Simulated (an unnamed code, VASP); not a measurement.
# SiC (Moissanite) in two plane-wave programs

One calculation is typed for both programs; each brings its own data sets. How far apart do they land? The cell is taken from a series of runs on this material, whose earlier steps may have relaxed, scaled, displaced or heated it; both programs get it as it stands.

Main program and level: unnamed code; plane waves, with VASP 6.6.1 beside it; HSE06 form with 10 % exact exchange, screening 0.2078 1/A.

## Step 1: The structure

The structure is hexagonal, space group P6_3mc (No. 186). Conventional cell: a = 3.081 Å, b = 3.081 Å, c = 15.125 Å, α = 90.00°, β = 90.00°, γ = 120.00°. Nearest to Si lie 4 C at 1.88 to 1.90 Å. Nearest to Si lie 4 C at 1.89 Å. Nearest to C lie 4 Si at 1.88 to 1.89 Å. C has 4 Si at 1.89 Å nearest. C has 4 Si at 1.89 to 1.90 Å nearest. Farther neighbours are not listed.

As a file:

```cif
data_structure
_symmetry_space_group_name_H-M 'P 1'
_symmetry_Int_Tables_number 1
_cell_length_a 3.0810
_cell_length_b 3.0810
_cell_length_c 15.1248
_cell_angle_alpha 90.000
_cell_angle_beta 90.000
_cell_angle_gamma 120.000
_cell_volume 124.34
loop_
_atom_site_label
_atom_site_type_symbol
_atom_site_fract_x
_atom_site_fract_y
_atom_site_fract_z
_atom_site_occupancy
Si1 Si 0.00000 0.00000 0.00000 1
Si2 Si 0.00000 0.00000 0.50000 1
Si3 Si 0.33333 0.66667 0.16640 1
Si4 Si 0.66667 0.33333 0.66640 1
Si5 Si 0.66667 0.33333 0.33290 1
Si6 Si 0.33333 0.66667 0.83290 1
C7 C 0.33333 0.66667 0.04120 1
C8 C 0.66667 0.33333 0.54120 1
C9 C 0.66667 0.33333 0.20800 1
C10 C 0.33333 0.66667 0.70800 1
C11 C 0.00000 0.00000 0.37460 1
C12 C 0.00000 0.00000 0.87460 1
```

## Step 2: VASP: G0W0 gap, HSE06 form with 10 % exact exchange, screening 0.2078 1/A

Quasiparticle shifts depend on high empty states and on the cores, so they are the hardest test of two PAW sets.

Lines of VASP's logs that name or quote its potential files are left out.

The run reads the wave functions of an earlier VASP run, which isn't shown here.

File INCAR:

```
SYSTEM = SiC
PREC = Accurate
ENCUT = 440
ISMEAR = 0
SIGMA = 0.01
LREAL = .FALSE.
LHFCALC = .TRUE.
AEXX = 0.25
GGA = PE
HFSCREEN = 0.2
LASPH = .TRUE.
NBANDS = 544
PRECFOCK = Fast
ALGO = EVGW0
NELMGW = 1
ENCUTGW = 150
NOMEGA = 64
NBANDSGW = 32
LWAVE = .FALSE.
LCHARG = .FALSE.
```

File POSCAR:

```
SiC
1.0
    3.0810000000      0.0000000000      0.0000000000
   -1.5405000000      2.6682242691      0.0000000000
    0.0000000000      0.0000000000     15.1248000000
Si C
6 6
Direct
    0.0000000000      0.0000000000      0.0000000000
    0.0000000000      0.0000000000      0.5000000000
    0.3333333333      0.6666666667      0.1664000000
    0.6666666667      0.3333333333      0.6664000000
    0.6666666667      0.3333333333      0.3329000000
    0.3333333333      0.6666666667      0.8329000000
    0.3333333333      0.6666666667      0.0412000000
    0.6666666667      0.3333333333      0.5412000000
    0.6666666667      0.3333333333      0.2080000000
    0.3333333333      0.6666666667      0.7080000000
    0.0000000000      0.0000000000      0.3746000000
    0.0000000000      0.0000000000      0.8746000000
```

File KPOINTS:

```
Automatic mesh
0
Gamma
6 6 2
0 0 0
```

PAW data sets: Si_GW and C_GW (PBE family, release 64).

On the command line:

```
mpirun -np 8 vasp_std
```

Numbers of over 12 decimals in the logs are rounded to 6 here.

Output:

```text
[banner, memory and clock lines left out]
running    8 mpi-ranks, on    1 nodes
 distrk:  each k-point on    8 cores,    1 groups
 distr:  one band on    1 cores,    8 groups

 POSCAR found type information on POSCAR SiC
 POSCAR found :  2 types and      12 ions
|                                                                             |
|           W    W    AA    RRRRR   N    N  II  N    N   GGGG   !!!           |
|           W    W   A  A   R    R  NN   N  II  NN   N  G    G  !!!           |
|           W    W  A    A  R    R  N N  N  II  N N  N  G       !!!           |
|           W WW W  AAAAAA  RRRRR   N  N N  II  N  N N  G  GGG   !            |
|           WW  WW  A    A  R   R   N   NN  II  N   NN  G    G                |
|           W    W  A    A  R    R  N    N  II  N    N   GGGG   !!!           |
|                                                                             |
|     For optimal performance we recommend to set                             |
|       NCORE = 2 up to number-of-cores-per-socket                            |
|     NCORE specifies how many cores store one orbital (NPAR=cpu/NCORE).      |
|     This setting can greatly improve the performance of VASP for DFT.       |
|     The default, NCORE=1 might be grossly inefficient on modern             |
|     multi-core architectures or massively parallel machines. Do your [...]  |
|     Unfortunately you need to use the default for GW and RPA                |
|     calculations (for HF NCORE is supported but not extensively tested      |
|     yet).                                                                   |
|                                                                             |

|                                                                             |
|           W    W    AA    RRRRR   N    N  II  N    N   GGGG   !!!           |
|           W    W   A  A   R    R  NN   N  II  NN   N  G    G  !!!           |
|           W    W  A    A  R    R  N N  N  II  N N  N  G       !!!           |
|           W WW W  AAAAAA  RRRRR   N  N N  II  N  N N  G  GGG   !            |
|           WW  WW  A    A  R   R   N   NN  II  N   NN  G    G                |
|           W    W  A    A  R    R  N    N  II  N    N   GGGG   !!!           |
|                                                                             |
|     The default for ENCUTGWSOFT is different in this version of VASP.       |
|     please manually set ENCUTGWSOFT =150 in the INCAR file.                 |
|                                                                             |

 LDA part: xc-table for (Slater+PW92), standard interpolation
 found WAVECAR, reading the header
 POSCAR, INCAR and KPOINTS ok, starting setup
 FFT: planning ... GRIDC
 FFT: planning ... GRID_SOFT
 FFT: planning ... GRID
 reading WAVECAR
 the WAVECAR file was read successfully
 initial charge from wavefunction

 The Fermi energy was updated, please check that it is located mid-gap
 values below the HOMO (VB) or above the LUMO (CB) will cause erroneous energies
 E-fermi :   8.6450

 calculate exact exchange contribution
 the WAVEDER file was read successfully
energies w=
    0.000    0.000    0.637    0.000    1.272    0.000    1.905    0.000
    2.533    0.000    3.156    0.000    3.772    0.000    4.382    0.000
    4.984    0.000    5.578    0.000    6.163    0.000    6.741    0.000
    7.310    0.000    7.872    0.000    8.427    0.000    8.975    0.000
    9.518    0.000   10.056    0.000   10.590    0.000   11.120    0.000
   11.649    0.000   12.177    0.000   12.705    0.000   13.235    0.000
   13.768    0.000   14.304    0.000   14.847    0.000   15.397    0.000
   15.956    0.000   16.525    0.000   17.107    0.000   17.705    0.000
   18.319    0.000   18.954    0.000   19.611    0.000   20.294    0.000
   21.007    0.000   21.754    0.000   22.540    0.000   23.370    0.000
   24.250    0.000   25.189    0.000   26.193    0.000   27.274    0.000
   28.445    0.000   29.718    0.000   31.113    0.000   32.649    0.000
   34.355    0.000   36.264    0.000   38.416    0.000   40.866    0.000
   43.684    0.000   46.963    0.000   50.830    0.000   55.459    0.000
   61.102    0.000   68.133    0.000   77.130    0.000   89.040    0.000
  105.531    0.000  129.833    0.000  169.136    0.000  243.324    0.000
 responsefunction array rank=     536
 LDA part: xc-table for (Slater+PW92), standard interpolation

 allocating   8 responsefunctions rank=   536
 shmem allocating  64 responsefunctions rank=   536
 response function shared by NCSHMEM nodes    1
 Doing            8  frequencies on each core in blocks of           64
NQ=   1    0.0000    0.0000    0.0000,
|.........|.........|.........|.........|.........|.........|.........|.........
 performed       2284000 updates of chi_q(r,r)
 total number of BLAS operations       4228.44 Gflops
NQ=   2    0.1667   -0.0000    0.0000,
|.........|.........|.........|.........|.........|.........|.........|.........
 performed       5961000 updates of chi_q(r,r)
 total number of BLAS operations      11730.63 Gflops
NQ=   3    0.3333   -0.0000    0.0000,
|.........|.........|.........|.........|.........|.........|.........|.........
 performed       9638000 updates of chi_q(r,r)
 total number of BLAS operations      19532.87 Gflops
NQ=   4    0.5000    0.0000    0.0000,
|.........|.........|.........|.........|.........|.........|.........|.........
 performed      12688000 updates of chi_q(r,r)
 total number of BLAS operations      26387.95 Gflops
NQ=   5    0.1667    0.1667    0.0000,
|.........|.........|.........|.........|.........|.........|.........|.........
 performed      16574000 updates of chi_q(r,r)
 total number of BLAS operations      34697.60 Gflops
NQ=   6    0.3333    0.1667    0.0000,
|.........|.........|.........|.........|.........|.........|.........|.........
 performed      20877000 updates of chi_q(r,r)
 total number of BLAS operations      44079.49 Gflops
NQ=   7    0.3333    0.3333    0.0000,
|.........|.........|.........|.........|.........|.........|.........|.........
 performed      23509000 updates of chi_q(r,r)
 total number of BLAS operations      50018.05 Gflops
NQ=   8    0.0000    0.0000    0.5000,
|.........|.........|.........|.........|.........|.........|.........|.........
 performed      25793000 updates of chi_q(r,r)
 total number of BLAS operations      54550.66 Gflops
NQ=   9    0.1667   -0.0000    0.5000,
|.........|.........|.........|.........|.........|.........|.........|.........
 performed      29470000 updates of chi_q(r,r)
 total number of BLAS operations      61963.98 Gflops
NQ=  10    0.3333   -0.0000    0.5000,
|.........|.........|.........|.........|.........|.........|.........|.........
 performed      33147000 updates of chi_q(r,r)
 total number of BLAS operations      69796.56 Gflops
NQ=  11    0.5000    0.0000    0.5000,
|.........|.........|.........|.........|.........|.........|.........|.........
 performed      36197000 updates of chi_q(r,r)
 total number of BLAS operations      76497.30 Gflops
NQ=  12    0.1667    0.1667    0.5000,
|.........|.........|.........|.........|.........|.........|.........|.........
 performed      40083000 updates of chi_q(r,r)
 total number of BLAS operations      84774.84 Gflops
NQ=  13    0.3333    0.1667    0.5000,
|.........|.........|.........|.........|.........|.........|.........|.........
 performed      44386000 updates of chi_q(r,r)
 total number of BLAS operations      94373.64 Gflops
NQ=  14    0.3333    0.3333    0.5000,
|.........|.........|.........|.........|.........|.........|.........|.........
 performed      47018000 updates of chi_q(r,r)
 total number of BLAS operations     100379.49 Gflops
 resolving degeneracies of screened two electron integrals

 calculate QP shifts <psi_nk| G(iteration)W_0 |psi_nk>: iteration 1
 entering main loop
```

Parts of OUTCAR (step 2):

```text
ion  position               nearest neighbor table
   1  0.000  0.000  0.000-   7 1.88   7 1.88   7 1.88  12 1.90   3 3.08   3 3.08   3 3.08   6 3.09
                             6 3.09   6 3.09
   2  0.000  0.000  0.500-   8 1.88   8 1.88   8 1.88  11 1.90   4 3.08   4 3.08   4 3.08   5 3.09
                             5 3.09   5 3.09
   3  0.333  0.667  0.166-   9 1.89   9 1.89   9 1.89   7 1.89   1 3.08   1 3.08   1 3.08   5 3.08
                             5 3.08   5 3.08
   4  0.667  0.333  0.666-  10 1.89  10 1.89  10 1.89   8 1.89   2 3.08   2 3.08   2 3.08   6 3.08
                             6 3.08   6 3.08
   5  0.667  0.333  0.333-  11 1.89  11 1.89  11 1.89   9 1.89   3 3.08   3 3.08   3 3.08   2 3.09
                             2 3.09   2 3.09
   6  0.333  0.667  0.833-  12 1.89  12 1.89  12 1.89  10 1.89   4 3.08   4 3.08   4 3.08   1 3.09
                             1 3.09   1 3.09
   7  0.333  0.667  0.041-   1 1.88   1 1.88   1 1.88   3 1.89
   8  0.667  0.333  0.541-   2 1.88   2 1.88   2 1.88   4 1.89
   9  0.667  0.333  0.208-   3 1.89   3 1.89   3 1.89   5 1.89
  10  0.333  0.667  0.708-   4 1.89   4 1.89   4 1.89   6 1.89
  11  0.000  0.000  0.375-   5 1.89   5 1.89   5 1.89   2 1.90
  12  0.000  0.000  0.875-   6 1.89   6 1.89   6 1.89   1 1.90

  LATTYP: Found a hexagonal cell.
 ALAT       =     3.0810000000
 C/A-ratio  =     4.9090555015

 Subroutine GETGRP returns: Found 12 space group operations
 (whereof  6 operations were pure point group operations)

The static configuration has the point symmetry C_3v.
 The point group associated with its full space group is C_6v.

 Found     14 irreducible k-points:

   k-points           NKPTS =     14   k-points in BZ     NKDIM =     72   number of bands    NBANDS=    544

   dimension x,y,z NGX =    24 NGY =   24 NGZ =  108
   dimension x,y,z NGXF=    48 NGYF=   48 NGZF=  216

   ENCUT  =  440.0 eV  32.34 Ry    5.69 a.u.   5.27  5.27 25.87*2*pi/ulx,y,z

   NELECT =      48.0000    total number of electrons

  energy-cutoff  :      440.00
  volume of cell :      124.34
      direct lattice vectors                 reciprocal lattice vectors
     3.081000000  0.000000000  0.000000000     0.324569945  0.187390545  0.000000000
    -1.540500000  2.668224269  0.000000000     0.000000000  0.374781090  0.000000000
     0.000000000  0.000000000 15.124800000     0.000000000  0.000000000  0.066116577

 k-points in reciprocal lattice and weights: Automatic mesh
   0.00000000  0.00000000  0.00000000       0.014
   0.16666667 -0.00000000  0.00000000       0.083
   0.33333333 -0.00000000  0.00000000       0.083
   0.50000000  0.00000000  0.00000000       0.042
   0.16666667  0.16666667  0.00000000       0.083
   0.33333333  0.16666667  0.00000000       0.167
   0.33333333  0.33333333  0.00000000       0.028
   0.00000000  0.00000000  0.50000000       0.014
   0.16666667 -0.00000000  0.50000000       0.083
[...]
0.33333333  0.16666667  0.50000000       0.167
   0.33333333  0.33333333  0.50000000       0.028

 E-fermi :   8.6450

 QP shifts <psi_nk| G(iteration)W_0 |psi_nk>: iteration 1
 for sc-GW calculations column KS-energies equals QP-energies in previous step
 and V_xc(KS)=  KS-energies - (<T + V_ion + V_H > + <T+V_H+V_ion>^1  + <V_x>^1)
 k-point   1 :       0.0000    0.0000    0.0000
  band No.  KS-energies  QP-energies   sigma(KS)   V_xc(KS)     V^pw_x(r,r')   Z            occupation Imag(sigma)
    ...
     21       6.8699       6.6772     -15.5438     -15.3056     -17.4499       0.8087       2.0000       0.0460
     22       7.1530       6.9748     -15.5953     -15.3757     -17.3724       0.8112       2.0000       0.0442
     23       7.1847       6.9993     -15.6486     -15.4200     -17.4848       0.8108       2.0000       0.0452
     24       7.1847       6.9993     -15.6486     -15.4200     -17.4848       0.8108       2.0000       0.0452
     25      13.5432      13.7129     -11.3088     -11.5159      -6.7181       0.8193       0.0000      -0.0664
     26      13.7258      13.8924     -11.2587     -11.4623      -6.6271       0.8179       0.0000      -0.0676
     27      14.1433      14.2998     -11.2844     -11.4761      -6.5889       0.8166       0.0000      -0.0703
     28      14.6915      14.8390     -11.2723     -11.4538      -6.4480       0.8126       0.0000      -0.0752
    ...

 k-point   2 :       0.1667   -0.0000    0.0000
  band No.  KS-energies  QP-energies   sigma(KS)   V_xc(KS)     V^pw_x(r,r')   Z            occupation Imag(sigma)
    ...
     21       6.3226       6.1204     -15.3875     -15.1370     -17.3908       0.8069       2.0000       0.0472
     22       6.4145       6.2112     -15.3884     -15.1364     -17.3848       0.8071       2.0000       0.0470
     23       6.8241       6.6373     -15.4816     -15.2509     -17.3207       0.8094       2.0000       0.0449
     24       6.9207       6.7310     -15.6144     -15.3800     -17.5065       0.8094       2.0000       0.0458
     25      13.0168      13.1414     -10.2909     -10.4421      -5.7897       0.8238       0.0000      -0.0670
     26      13.4214      13.5469     -10.3911     -10.5439      -5.8146       0.8214       0.0000      -0.0693
     27      13.5237      13.6590     -10.4014     -10.5658      -5.8419       0.8228       0.0000      -0.0680
     28      14.2554      14.3872     -10.5758     -10.7369      -5.8687       0.8178       0.0000      -0.0729
    ...

 k-point   3 :       0.3333   -0.0000    0.0000
  band No.  KS-energies  QP-energies   sigma(KS)   V_xc(KS)     V^pw_x(r,r')   Z            occupation Imag(sigma)
    ...
     21       5.5196       5.3061     -15.1622     -14.8963     -17.3414       0.8030       2.0000       0.0501
     22       5.5991       5.3833     -15.1595     -14.8908     -17.3365       0.8031       2.0000       0.0499
     23       6.0176       5.8156     -15.2299     -14.9792     -17.2312       0.8057       2.0000       0.0467
     24       6.2733       6.0715     -15.4471     -15.1969     -17.4816       0.8064       2.0000       0.0474
     25      10.9764      11.0892     -10.1923     -10.3281      -6.0679       0.8300       0.0000      -0.0593
     26      11.0679      11.1795     -10.1339     -10.2684      -5.9813       0.8292       0.0000      -0.0603
     27      11.9769      12.0997     -10.2107     -10.3588      -5.9197       0.8285       0.0000      -0.0622
     28      12.5942      12.7164     -10.3125     -10.4605      -5.9047       0.8256       0.0000      -0.0654
    ...

 k-point   4 :       0.5000    0.0000    0.0000
  band No.  KS-energies  QP-energies   sigma(KS)   V_xc(KS)     V^pw_x(r,r')   Z            occupation Imag(sigma)
    ...
     21       5.1701       4.9539     -15.0889     -14.8191     -17.3510       0.8013       2.0000       0.0517
     22       5.2485       5.0295     -15.0864     -14.8131     -17.3468       0.8016       2.0000       0.0514
     23       5.4040       5.1936     -14.8978     -14.6362     -16.9570       0.8044       2.0000       0.0477
     24       5.9676       5.7617     -15.3819     -15.1262     -17.4881       0.8053       2.0000       0.0483
     25      10.1053      10.2185     -10.3286     -10.4647      -6.4375       0.8314       0.0000      -0.0558
     26      10.3188      10.4324     -10.2090     -10.3456      -6.2228       0.8313       0.0000      -0.0572
     27      11.4165      11.5341     -10.1020     -10.2435      -5.8895       0.8308       0.0000      -0.0609
     28      12.1298      12.2509     -10.4961     -10.6429      -6.1729       0.8249       0.0000      -0.0637
    ...

[... 4 further parts left out ...]
```

The PAW data sets were made with PBE, which is usual practice but a small mismatch for other functionals.

## Correction: the share of exact exchange, and the frequency grid

The two programs did not start from the same functional. The comparison was meant to have 10 % exact exchange, as the headings say and as the unnamed code was given, but the INCAR of VASP's run of step 2 has AEXX = 0.25. That is a valid input, so VASP had no reason to object, and the first comparison says nothing about the programs. The ground state, the empty bands and the GW step all have to be run again with the right share.

The frequency grid is coarse too. With NOMEGA = 64 and the range left to VASP, the grid reaches 243 eV, and near 10 eV its points lie 0.54 eV apart. Unless CSHIFT is set, fewer frequencies also mean a wider broadening of the response, and a wide broadening shifts the quasiparticle levels.

The rerun takes more frequencies, sets the end of the grid's dense part (OMEGAMAX), and fixes CSHIFT so that grid and broadening can be tested one at a time. After a fresh ground state and empty bands, the GW step runs with these changes:

```diff
-AEXX = 0.25
+AEXX = 0.1
-HFSCREEN = 0.2
+HFSCREEN = 0.2078
-NOMEGA = 64
+NOMEGA = 384
+MAXMEM = 1400
+OMEGAMAX = 30
+CSHIFT = 0.2
```

MAXMEM only caps each rank's memory. Started by `mpirun -np 16 vasp_std`, it gives these band edges in OUTCAR:

```text
 k-point   1 :       0.0000    0.0000    0.0000
  band No.  KS-energies  QP-energies   sigma(KS)   V_xc(KS)     V^pw_x(r,r')   Z            occupation Imag(sigma)
    ...
     24       7.5694       7.1437     -15.5898     -15.0557     -17.4451       0.7969       2.0000       0.0151
    ...
 k-point   4 :       0.5000    0.0000    0.0000
  band No.  KS-energies  QP-energies   sigma(KS)   V_xc(KS)     V^pw_x(r,r')   Z            occupation Imag(sigma)
    ...
     25       9.9248      10.1176     -10.5061     -10.7409      -6.5886       0.8209       0.0000      -0.0344
```

All runs of the test:

| run | NOMEGA | OMEGAMAX (eV) | CSHIFT (eV) | spacing near 10 eV (eV) | gap (eV) |
| --- | --- | --- | --- | --- | --- |
| first run | 64 | default | default | 0.54 | 3.219 |
| with AEXX mended | 64 | default | default | 0.51 | 2.984 |
| test | 192 | 30 | 0.4 | 0.30 | 2.982 |
| test | 192 | 30 | 0.2 | 0.30 | 2.974 |
| rerun | 384 | 30 | 0.2 | 0.15 | 2.974 |

Doubling the grid from 192 to 384 points moves the gap by under 1 meV. Halving the broadening from 0.4 to 0.2 eV moves it by 8 meV. So the frequency integration is now good to about 0.02 eV. The first run was on 8 MPI ranks of Intel Xeon 6975P-C (Granite Rapids), shared host. The new runs used another build of VASP 6.6.1, on 16 MPI ranks of AMD EPYC (Zen 3) in a virtual machine, shared host.

The quasiparticle gap on this mesh is 2.97 eV, not 3.22 eV: the first set-up put it 0.25 eV (8 %) too high. The smallest direct gap goes from 4.46 to 4.19 eV. The reruns keep the bands, response cutoff and k mesh of the first, so they say nothing about convergence in those.

[end of part 1 of 2]

[Lines on the potential files, build, host, timing and source positions are cut from VASP's logs without a mark.]

[Logs are printed without paths, hosts, clocks, repeated set-up lines and the standing remarks that a program may print on its own settings, such as how far it seeks lower states.]

[Hosts, paths, dates, database ids (printed as entryN), source tags and the programs' standing remarks are cut or masked in the printed files.]

[VASP runs that did not converge can be left out without a line of their own.]
